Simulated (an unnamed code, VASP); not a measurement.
# WSeS (WSSe monolayer): VASP beside the unnamed code

One calculation is typed for both programs; each brings its own data sets and cutoff. How far apart do they land?

Method: plane waves, with VASP 6.6.1 beside it; G0W0 gap at PBE, in the unnamed code.

In doubt: GW ran without a cut-off Coulomb interaction for the vacuum, so the values of those runs are not to be relied on.

## Step 1: The structure

The cell holds 3 atoms: 1 W, 1 S and 1 Se. Its edges and angles: a = 3.252 Å, b = 3.252 Å, c = 12.500 Å, α = 90.0°, β = 90.0°, γ = 120.0°. Vacuum lies along c.

As a file:

```cif
data_structure
_symmetry_space_group_name_H-M 'P 1'
_symmetry_Int_Tables_number 1
_cell_length_a 3.2525
_cell_length_b 3.2525
_cell_length_c 12.5000
_cell_angle_alpha 90.000
_cell_angle_beta 90.000
_cell_angle_gamma 120.000
_cell_volume 114.52
loop_
_atom_site_label
_atom_site_type_symbol
_atom_site_fract_x
_atom_site_fract_y
_atom_site_fract_z
_atom_site_occupancy
W1 W 0.33333 0.66667 0.50473 1
S2 S 0.66667 0.33333 0.62739 1
Se3 Se 0.66667 0.33333 0.36788 1
```

## Step 2: VASP: G0W0 gap, PBE

Quasiparticle shifts depend on high empty states and on the cores, so they are the hardest test of two PAW sets.

Lines of VASP's logs that name or quote its potential files are left out.

The run reads the wave functions of an earlier VASP run, which isn't shown here.

INCAR

```
SYSTEM = WSeS
PREC = Accurate
ENCUT = 340
ISMEAR = 0
SIGMA = 0.01
LREAL = .FALSE.
GGA = PE
NBANDS = 224
LASPH = .TRUE.
ALGO = EVGW0
NELMGW = 1
ENCUTGW = 90
NOMEGA = 48
PRECFOCK = Fast
NBANDSGW = 24
LWAVE = .FALSE.
LCHARG = .FALSE.
```

POSCAR

```
WSeS
1.0
    3.2525000000      0.0000000000      0.0000000000
   -1.6262500000      2.8167476258      0.0000000000
    0.0000000000      0.0000000000     12.5000000000
W S Se
1 1 1
Direct
    0.3333333333      0.6666666667      0.5047290993
    0.6666666667      0.3333333333      0.6273877328
    0.6666666667      0.3333333333      0.3678831679
```

KPOINTS

```
Automatic mesh
0
Gamma
9 9 1
0 0 0
```

Potentials, in the order of the species: W_sv_GW, S_GW and Se_GW (PBE family, release 64).

Started as:

```
mpirun -np 8 vasp_std
```

Numbers of over 12 decimals in the logs are rounded to 6 here.

What it wrote:

```text
[banner, memory and clock lines left out]
running    8 mpi-ranks, on    1 nodes
 distrk:  each k-point on    8 cores,    1 groups
 distr:  one band on    1 cores,    8 groups

 POSCAR found type information on POSCAR W S Se
 POSCAR found :  3 types and       3 ions
|                                                                             |
|           W    W    AA    RRRRR   N    N  II  N    N   GGGG   !!!           |
|           W    W   A  A   R    R  NN   N  II  NN   N  G    G  !!!           |
|           W    W  A    A  R    R  N N  N  II  N N  N  G       !!!           |
|           W WW W  AAAAAA  RRRRR   N  N N  II  N  N N  G  GGG   !            |
|           WW  WW  A    A  R   R   N   NN  II  N   NN  G    G                |
|           W    W  A    A  R    R  N    N  II  N    N   GGGG   !!!           |
|                                                                             |
|     For optimal performance we recommend to set                             |
|       NCORE = 2 up to number-of-cores-per-socket                            |
|     NCORE specifies how many cores store one orbital (NPAR=cpu/NCORE).      |
|     This setting can greatly improve the performance of VASP for DFT.       |
|     The default, NCORE=1 might be grossly inefficient on modern             |
|     multi-core architectures or massively parallel machines. Do your [...]  |
|     Unfortunately you need to use the default for GW and RPA                |
|     calculations (for HF NCORE is supported but not extensively tested      |
|     yet).                                                                   |
|                                                                             |

|                                                                             |
|           W    W    AA    RRRRR   N    N  II  N    N   GGGG   !!!           |
|           W    W   A  A   R    R  NN   N  II  NN   N  G    G  !!!           |
|           W    W  A    A  R    R  N N  N  II  N N  N  G       !!!           |
|           W WW W  AAAAAA  RRRRR   N  N N  II  N  N N  G  GGG   !            |
|           WW  WW  A    A  R   R   N   NN  II  N   NN  G    G                |
|           W    W  A    A  R    R  N    N  II  N    N   GGGG   !!!           |
|                                                                             |
|     The default for ENCUTGWSOFT is different in this version of VASP.       |
|     please manually set ENCUTGWSOFT =90 in the INCAR file.                  |
|                                                                             |

 LDA part: xc-table for (Slater+PW92), standard interpolation
 found WAVECAR, reading the header
 POSCAR, INCAR and KPOINTS ok, starting setup
 FFT: planning ... GRIDC
 FFT: planning ... GRID_SOFT
 FFT: planning ... GRID
 reading WAVECAR
 the WAVECAR file was read successfully
 initial charge from wavefunction

 The Fermi energy was updated, please check that it is located mid-gap
 values below the HOMO (VB) or above the LUMO (CB) will cause erroneous energies
 E-fermi :   1.4502

 calculate exact exchange contribution
 the WAVEDER file was read successfully
|                                                                             |
|           W    W    AA    RRRRR   N    N  II  N    N   GGGG   !!!           |
|           W    W   A  A   R    R  NN   N  II  NN   N  G    G  !!!           |
|           W    W  A    A  R    R  N N  N  II  N N  N  G       !!!           |
|           W WW W  AAAAAA  RRRRR   N  N N  II  N  N N  G  GGG   !            |
|           WW  WW  A    A  R   R   N   NN  II  N   NN  G    G                |
|           W    W  A    A  R    R  N    N  II  N    N   GGGG   !!!           |
|                                                                             |
|     Automatic setting of frequency mesh for GW failed. Frequency mesh       |
|     properly not suitable for determining QP energies. Consider             |
|     increasing number of kpoints.                                           |
|                                                                             |

energies w=
    0.000    0.000    1.070    0.000    2.135    0.000    3.193    0.000
    4.239    0.000    5.270    0.000    6.286    0.000    7.284    0.000
    8.264    0.000    9.227    0.000   10.172    0.000   11.103    0.000
   12.019    0.000   12.924    0.000   13.821    0.000   14.711    0.000
   15.598    0.000   16.485    0.000   17.377    0.000   18.275    0.000
   19.186    0.000   20.112    0.000   21.060    0.000   22.033    0.000
   23.040    0.000   24.085    0.000   25.177    0.000   26.326    0.000
   27.541    0.000   28.836    0.000   30.224    0.000   31.723    0.000
   33.356    0.000   35.150    0.000   37.137    0.000   39.360    0.000
   41.875    0.000   44.753    0.000   48.090    0.000   52.016    0.000
   56.713    0.000   62.446    0.000   69.606    0.000   78.808    0.000
   91.069    0.000  108.198    0.000  133.767    0.000  175.924    0.000
 responsefunction array rank=     240
 LDA part: xc-table for (Slater+PW92), standard interpolation

 allocating   6 responsefunctions rank=   240
 shmem allocating  48 responsefunctions rank=   240
 response function shared by NCSHMEM nodes    1
 Doing            6  frequencies on each core in blocks of           48
NQ=   1    0.0000    0.0000    0.0000,
|.........|.........|.........|.........|.........|.........|.........|.........
 performed        573000 updates of chi_q(r,r)
 total number of BLAS operations        240.55 Gflops
NQ=   2    0.1111    0.0000    0.0000,
|.........|.........|.........|.........|.........|.........|.........|.........
 performed       1597000 updates of chi_q(r,r)
 total number of BLAS operations        701.13 Gflops
NQ=   3    0.2222    0.0000    0.0000,
|.........|.........|.........|.........|.........|.........|.........|.........
 performed       2621000 updates of chi_q(r,r)
 total number of BLAS operations       1127.39 Gflops
NQ=   4    0.3333    0.0000    0.0000,
|.........|.........|.........|.........|.........|.........|.........|.........
 performed       3645000 updates of chi_q(r,r)
 total number of BLAS operations       1531.50 Gflops
NQ=   5    0.4444    0.0000    0.0000,
|.........|.........|.........|.........|.........|.........|.........|.........
 performed       4669000 updates of chi_q(r,r)
 total number of BLAS operations       1907.02 Gflops
NQ=   6    0.1111    0.1111    0.0000,
|.........|.........|.........|.........|.........|.........|.........|.........
 performed       5790000 updates of chi_q(r,r)
 total number of BLAS operations       2377.62 Gflops
NQ=   7    0.2222    0.1111    0.0000,
|.........|.........|.........|.........|.........|.........|.........|.........
 performed       7105000 updates of chi_q(r,r)
 total number of BLAS operations       2900.88 Gflops
NQ=   8    0.3333    0.1111    0.0000,
|.........|.........|.........|.........|.........|.........|.........|.........
 performed       8420000 updates of chi_q(r,r)
 total number of BLAS operations       3414.80 Gflops
NQ=   9    0.4444    0.1111    0.0000,
|.........|.........|.........|.........|.........|.........|.........|.........
 performed       9541000 updates of chi_q(r,r)
 total number of BLAS operations       3795.62 Gflops
NQ=  10    0.2222    0.2222    0.0000,
|.........|.........|.........|.........|.........|.........|.........|.........
 performed      10662000 updates of chi_q(r,r)
 total number of BLAS operations       4249.92 Gflops
NQ=  11    0.3333    0.2222    0.0000,
|.........|.........|.........|.........|.........|.........|.........|.........
 performed      11977000 updates of chi_q(r,r)
 total number of BLAS operations       4763.84 Gflops
NQ=  12    0.3333    0.3333    0.0000,
|.........|.........|.........|.........|.........|.........|.........|.........
 performed      12668000 updates of chi_q(r,r)
 total number of BLAS operations       5022.00 Gflops
 resolving degeneracies of screened two electron integrals

 calculate QP shifts <psi_nk| G(iteration)W_0 |psi_nk>: iteration 1
 entering main loop
```

OUTCAR, selected parts (step 2):

```text
ion  position               nearest neighbor table
   1  0.333  0.667  0.505-   2 2.42   2 2.42   2 2.42   3 2.54   3 2.54   3 2.54
   2  0.667  0.333  0.627-   1 2.42   1 2.42   1 2.42
   3  0.667  0.333  0.368-   1 2.54   1 2.54   1 2.54

  LATTYP: Found a hexagonal cell.
 ALAT       =     3.2525000000
 C/A-ratio  =     3.8431975404

 Subroutine GETGRP returns: Found  6 space group operations
 (whereof  6 operations were pure point group operations)

The static configuration has the point symmetry C_3v.

 Found     12 irreducible k-points:

   k-points           NKPTS =     12   k-points in BZ     NKDIM =     81   number of bands    NBANDS=    224

   dimension x,y,z NGX =    20 NGY =   20 NGZ =   80
   dimension x,y,z NGXF=    40 NGYF=   40 NGZF=  160

   ENCUT  =  340.0 eV  24.99 Ry    5.00 a.u.   4.89  4.89 18.79*2*pi/ulx,y,z

   NELECT =      26.0000    total number of electrons

  energy-cutoff  :      340.00
  volume of cell :      114.52
      direct lattice vectors                 reciprocal lattice vectors
     3.252500000  0.000000000  0.000000000     0.307455803  0.177509691  0.000000000
    -1.626250000  2.816747626  0.000000000     0.000000000  0.355019382  0.000000000
     0.000000000  0.000000000 12.500000000     0.000000000  0.000000000  0.080000000

 k-points in reciprocal lattice and weights: Automatic mesh
   0.00000000  0.00000000  0.00000000       0.012
   0.11111111  0.00000000  0.00000000       0.074
   0.22222222  0.00000000  0.00000000       0.074
   0.33333333  0.00000000  0.00000000       0.074
   0.44444444  0.00000000  0.00000000       0.074
   0.11111111  0.11111111  0.00000000       0.074
   0.22222222  0.11111111  0.00000000       0.148
   0.33333333  0.11111111  0.00000000       0.148
   0.44444444  0.11111111  0.00000000       0.074
   0.22222222  0.22222222  0.00000000       0.074
   0.33333333  0.22222222  0.00000000       0.148
   0.33333333  0.33333333  0.00000000       0.025

 E-fermi :   1.4502

 QP shifts <psi_nk| G(iteration)W_0 |psi_nk>: iteration 1
 for sc-GW calculations column KS-energies equals QP-energies in previous step
 and V_xc(KS)=  KS-energies - (<T + V_ion + V_H > + <T+V_H+V_ion>^1  + <V_x>^1)
 k-point   1 :       0.0000    0.0000    0.0000
  band No.  KS-energies  QP-energies   sigma(KS)   V_xc(KS)     V^pw_x(r,r')   Z            occupation Imag(sigma)
    ...
     10      -1.5782      -2.3219     -12.7364     -11.7747     -14.8442       0.7733       2.0000       0.4060
     11      -0.6727      -0.9905     -15.2051     -14.7935     -16.4365       0.7721       2.0000       0.2706
     12      -0.6727      -0.9905     -15.2051     -14.7935     -16.4365       0.7721       2.0000       0.2706
     13       0.5541       0.2694     -14.2919     -13.9224     -14.9899       0.7703       2.0000       0.2097
     14       3.5096       4.2848     -13.7308     -14.7355     -10.2135       0.7715       0.0000      -0.3556
     15       3.5096       4.2848     -13.7308     -14.7355     -10.2135       0.7715       0.0000      -0.3556
     16       3.7588       4.4635     -13.2371     -14.1462      -9.8097       0.7751       0.0000      -0.3869
     17       3.7588       4.4635     -13.2371     -14.1462      -9.8097       0.7751       0.0000      -0.3869
    ...

 k-point   2 :       0.1111    0.0000    0.0000
  band No.  KS-energies  QP-energies   sigma(KS)   V_xc(KS)     V^pw_x(r,r')   Z            occupation Imag(sigma)
    ...
     10      -1.9005      -2.5217     -13.6208     -12.8136     -15.6896       0.7697       2.0000       0.4210
     11      -0.9139      -1.2646     -15.0266     -14.5720     -16.3756       0.7714       2.0000       0.2930
     12      -0.6888      -1.1762     -14.0393     -13.4101     -15.5568       0.7747       2.0000       0.2957
     13       0.4575       0.1838     -14.5318     -14.1760     -15.3072       0.7692       2.0000       0.2188
     14       3.1360       3.7907     -12.6396     -13.4783      -9.3483       0.7806       0.0000      -0.3377
     15       3.3494       4.1063     -13.4785     -14.4545      -9.9411       0.7754       0.0000      -0.3488
     16       3.5120       4.2294     -13.6477     -14.5798     -10.2306       0.7697       0.0000      -0.3732
     17       3.8787       4.6676     -13.5446     -14.5629      -9.9153       0.7747       0.0000      -0.3833
    ...

 k-point   3 :       0.2222    0.0000    0.0000
  band No.  KS-energies  QP-energies   sigma(KS)   V_xc(KS)     V^pw_x(r,r')   Z            occupation Imag(sigma)
    ...
     10      -1.9188      -2.3348     -15.1465     -14.6006     -17.2095       0.7619       2.0000       0.3906
     11      -1.0826      -1.4919     -14.6773     -14.1470     -16.2345       0.7718       2.0000       0.3255
     12      -0.9783      -1.5914     -13.3249     -12.5320     -15.1640       0.7732       2.0000       0.3431
     13      -0.0235      -0.3097     -14.6720     -14.2995     -15.6713       0.7684       2.0000       0.2574
     14       2.6724       3.2933     -12.6358     -13.4319      -9.3757       0.7801       0.0000      -0.3205
     15       3.1645       3.8663     -13.8377     -14.7478     -10.4723       0.7711       0.0000      -0.3489
     16       3.5327       4.2956     -13.3209     -14.2997      -9.6487       0.7794       0.0000      -0.3632
     17       4.4868       5.3600     -13.9213     -15.0532      -9.9731       0.7715       0.0000      -0.4497
    ...

 k-point   4 :       0.3333    0.0000    0.0000
  band No.  KS-energies  QP-energies   sigma(KS)   V_xc(KS)     V^pw_x(r,r')   Z            occupation Imag(sigma)
    ...
     10      -2.2972      -2.7527     -14.9854     -14.3873     -17.1873       0.7617       2.0000       0.4218
     11      -1.3277      -1.9523     -13.5361     -12.7240     -15.5591       0.7691       2.0000       0.3849
     12      -0.7166      -1.1634     -14.3650     -13.7865     -15.9608       0.7724       2.0000       0.3072
     13      -0.5048      -0.8503     -14.3358     -13.8863     -15.5351       0.7687       2.0000       0.2960
     14       2.9129       3.5849     -13.3158     -14.1835      -9.8122       0.7745       0.0000      -0.3559
     15       3.0364       3.7845     -14.5771     -15.5520     -11.0276       0.7674       0.0000      -0.3595
     16       4.1098       4.8754     -13.0486     -14.0280      -9.1597       0.7816       0.0000      -0.4031
     17       4.9464       5.8680     -14.0220     -15.2156      -9.8760       0.7722       0.0000      -0.5001
    ...

[... 4 further parts left out ...]
```

This run has no spin polarisation, so a moment on W, if there is one, isn't seen.

## Rerun on a finer frequency grid

Before these numbers are used, one warning in the log of VASP's run of step 2 needs an answer:

```text
 -----------------------------------------------------------------------------
|                                                                             |
|           W    W    AA    RRRRR   N    N  II  N    N   GGGG   !!!           |
|           W    W   A  A   R    R  NN   N  II  NN   N  G    G  !!!           |
|           W    W  A    A  R    R  N N  N  II  N N  N  G       !!!           |
|           W WW W  AAAAAA  RRRRR   N  N N  II  N  N N  G  GGG   !            |
|           WW  WW  A    A  R   R   N   NN  II  N   NN  G    G                |
|           W    W  A    A  R    R  N    N  II  N    N   GGGG   !!!           |
|                                                                             |
|     Automatic setting of frequency mesh for GW failed. Frequency mesh       |
|     properly not suitable for determining QP energies. Consider             |
|     increasing number of kpoints.                                           |
|                                                                             |
 -----------------------------------------------------------------------------
```

The input set NOMEGA = 48 and nothing else about the grid, which reaches 176 eV with a spacing of 0.95 eV near 10 eV. Its first step, 1.07 eV, is too large beside a starting gap of 1.69 eV. The warning suggests more k points, but the grid itself can be refined on the same mesh. Unless CSHIFT is set, fewer frequencies also mean a wider broadening of the response, and a wide broadening shifts the quasiparticle levels.

The cure is more frequencies, with the end of the grid's dense part (OMEGAMAX) set by hand. CSHIFT is fixed as well, or the broadening would change with every grid. After a fresh ground state and empty bands, the GW step runs with these changes:

```diff
-NOMEGA = 48
+NOMEGA = 384
+MAXMEM = 1400
+OMEGAMAX = 30
+CSHIFT = 0.2
```

MAXMEM only caps each rank's memory. The series that tests it:

| run | NOMEGA | OMEGAMAX (eV) | CSHIFT (eV) | spacing near 10 eV (eV) | grid warning | gap (eV) |
| --- | --- | --- | --- | --- | --- | --- |
| first run | 48 | default | default | 0.95 | yes | 2.527 |
| the same again | 48 | default | default | 0.95 | yes | 2.528 |
| test | 192 | 30 | 0.4 | 0.29 | no | 2.354 |
| test | 192 | 30 | 0.2 | 0.29 | no | 2.351 |
| rerun | 384 | 30 | 0.2 | 0.15 | no | 2.346 |

Doubling the grid from 192 to 384 points moves the gap by 5 meV, and the warning is gone. Halving the broadening from 0.4 to 0.2 eV moves it by 3 meV. That leaves about 0.02 eV of doubt from the frequency integration. The first run was on 8 MPI ranks of AMD EPYC 7R43 (Zen 3), shared host. The new runs used another build of VASP 6.6.1, on 8 MPI ranks of AMD EPYC (Zen 3) in a virtual machine, shared host.

The quasiparticle gap on this mesh is 2.35 eV, not 2.53 eV: the first grid put it 0.18 eV (8 %) too high. Any other number that rests on VASP's first quasiparticle levels is still that of the coarse grid. Convergence in the bands, the response cutoff and the k mesh is a separate matter, which this test doesn't settle.

(Part 1 of 2 ends here.)

[Lines on the potential files, build, host, timing and source positions are cut from VASP's logs without a mark.]

[Logs are printed without paths, hosts, clocks, repeated set-up lines and the standing remarks that a program may print on its own settings, such as how far it seeks lower states.]

[Hosts, paths, dates, database ids (printed as entryN), source tags and the programs' standing remarks are cut or masked in the printed files.]
